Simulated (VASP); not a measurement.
Crystal: Si5C.

```
Si C
1.0
     2.71480    0.00000    0.00000
     0.00000    2.71480    0.00000
     0.00000    0.00000   10.41584
Si C
5 1
Cartesian
  1.3574 1.3574 1.1916
  0.0000 0.0000 3.2941
  1.3574 1.3574 5.2079
  0.0000 0.0000 7.1218
  1.3574 1.3574 9.2242
  0.0000 0.0000 0.0000
```

* Program: VASP 6.6.1
* Task: relaxation of cell and atoms
* Functional: PBE
* Potentials or basis: VASP PAW PBE potentials, release 64 (Si, C)
* Cutoff: 600 eV
* k mesh: 14 × 14 × 4
* Occupations: gaussian, width 0.1 eV
* Spin: no spin polarisation

At the start: pressure -0.4 GPa; volume 12.79 Å³/atom.

Question: Where does the relaxation end?

Answer: Over 12 steps the energy falls by 4.7 meV/atom and the volume is 12.66 Å³/atom (-1.0 %); space group P4/mmm (No. 123, to 0.1 Å) before and after.

Step by step:
| step | energy change (eV) | largest force (eV/Å) | pressure (GPa) | volume (Å³) |
| --- | --- | --- | --- | --- |
| 1 | 0.0000 | 0.1776 | -0.37 | 76.77 |
| 2 | -0.0054 | 0.1351 | -0.15 | 76.44 |
| 3 | -0.0146 | 0.0396 | 0.56 | 75.47 |
| 4 | -0.0193 | 0.0755 | -0.01 | 75.91 |
| 5 | -0.0202 | 0.0933 | -0.35 | 76.17 |
| 6 | -0.0227 | 0.1145 | 0.04 | 75.99 |
| 7 | -0.0228 | 0.1110 | -0.01 | 76.01 |
| 8 | -0.0249 | 0.0893 | 0.04 | 75.96 |
| 9 | -0.0275 | 0.0709 | 0.20 | 75.84 |
| 10 | -0.0276 | 0.0725 | 0.24 | 75.81 |
| 11 | -0.0265 | 0.1162 | -0.58 | 76.31 |
| 12 | -0.0279 | 0.0066 | -0.04 | 75.98 |

Final structure:
```
CELL_PARAMETERS angstrom
2.75668 0.00000 0.00000
0.00000 2.75668 0.00000
0.00000 0.00000 9.99821
ATOMIC_POSITIONS crystal
Si 0.50000 0.50000 0.11767
Si 0.00000 0.00000 0.31495
Si 0.50000 0.50000 0.50000
Si 0.00000 0.00000 0.68505
Si 0.50000 0.50000 0.88233
C 0.00000 0.00000 0.00000
```

Caveat: the highest band isn't always empty, so the run may have too few bands.

Cost: the PBE cell relaxation behind this (6 atoms in its input) took 12 min of wall time on one MPI rank of Intel Xeon Platinum 8375C (Ice Lake). Command: `mpirun -np 1 vasp_std > vasp.out`. The host was shared with other jobs, which can slow a run.

Checking the settings:

There is a warning in the output of the VASP run above:

```
Your highest band is occupied at some k-points! Unless you are
performing a calculation for an insulator or semiconductor, without
unoccupied bands, you have included TOO FEW BANDS!! Please increase
the parameter NBANDS in file INCAR to ensure that the highest band
is unoccupied at all k-points. It is always recommended to include
a few unoccupied bands to accelerate the convergence of
molecular-dynamics runs (even for insulators or semiconductors),
since the presence of unoccupied bands improves wavefunction
prediction and helps to suppress 'band-crossings'.
```

With 16 bands the highest one wasn't always empty. A run without an empty band can't tell whether further states should be occupied, and if they should, its results are off.

The run was repeated with this line in the INCAR, all else as before:

```
NBANDS = 23
```

The warning no longer appears.

|  | first run | second run |
| --- | --- | --- |
| energy per atom, σ → 0 (eV) | -5.1350 | -5.1382 |
| relaxed volume per atom (Å³) | 12.66 | 12.58 |
| relaxed length of the first cell vector (Å) | 2.757 | 2.796 |
| relaxed length of the third cell vector (Å) | 9.998 | 9.656 |

With the change the energy per atom falls by 0.0032 eV. As far as this setting goes, the second run's values are the better ones. But the second run ends far from its input cell, whose plane waves it kept, so it should be relaxed again from there. The other settings and the input cell are as before, and weren't tested.

Both runs used VASP 6.6.1, the later one in a build with local bug fixes that don't change this comparison. The second took 31 min on one core of an Intel Xeon 6975P-C, on a shared host.
